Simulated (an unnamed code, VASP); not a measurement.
Two plane-wave programs on MgZn4O

```
Mg Zn O
1.0
     5.30849    0.00000    0.00000
    -2.65425    4.59729    0.00000
     0.00000    0.00000    3.85144
Mg Zn O
1 4 1
Cartesian
  0.0000 0.0000 0.0000
  2.6542 1.5324 0.0000
  0.0000 4.5562 1.9257
  -1.2916 2.3192 1.9257
  1.2916 2.3192 1.9257
  0.0000 3.0649 0.0000
```

Change from the starting cell: species swapped into the HoCu4Ni type (P-6m2, No. 187).

Alike in both runs: functional PBE; k mesh 4 × 4 × 4; occupations gaussian, width 0.2 eV; no spin polarisation.

The unnamed code relaxed the structure, and its values are those at the end. VASP's run is a single point on that final structure, the one shown.

|  | VASP | unnamed code |
| --- | --- | --- |
| version | VASP 6.6.1 | unnamed code |
| potentials or method | VASP PAW PBE potentials, release 64 (Mg_sv, Zn, O), cutoff 600 eV | scalar-relativistic, plane waves, PAW |
| valence electrons in the cell | 64 | 64 |

|  | VASP | unnamed code | unnamed code less VASP |
| --- | --- | --- | --- |
| gap on the k mesh at the Fermi level (eV) | none | none | - |
| rms of the force components (eV/Å) | 0.017 | 0.018 | +0.0012 |

A gap of «none» marks a metal or a gap that the smearing closes.

The k mesh is coarse, so the values compare programs but aren't converged. Noted on VASP's run: the cutoff is short for stress, so the pressure is rough.

Checking the settings:

A setting needs another look in the VASP run above. ENCUT = 600 eV leaves little margin over the default cutoff (ENMAX) of the Mg_sv potential. An incomplete basis shows most in the stress, where it acts as a false pressure (Pulay stress), and so also in a relaxed cell. The usual choice for stresses is about 1.3 times the largest ENMAX.

So the calculation was run again with this line in the INCAR, all else as before:

```
ENCUT = 650
```

|  | first run | second run |
| --- | --- | --- |
| pressure (GPa) | 0.32 | 0.27 |
| largest force on an atom (eV/Å) | 0.041 | 0.040 |

Here the changes are small in absolute terms, which could only be known by checking.

Both runs used VASP 6.6.1, the later one in a build with local bug fixes that don't change this comparison.

Command lines:

- VASP: `mpirun -np 1 vasp_std > vasp.out`
- unnamed code: `dft run input.yaml --threads 1 --pin off --max-ram 2560MiB --backend cpu --events-out ev --progress --plain --runs-dir out`
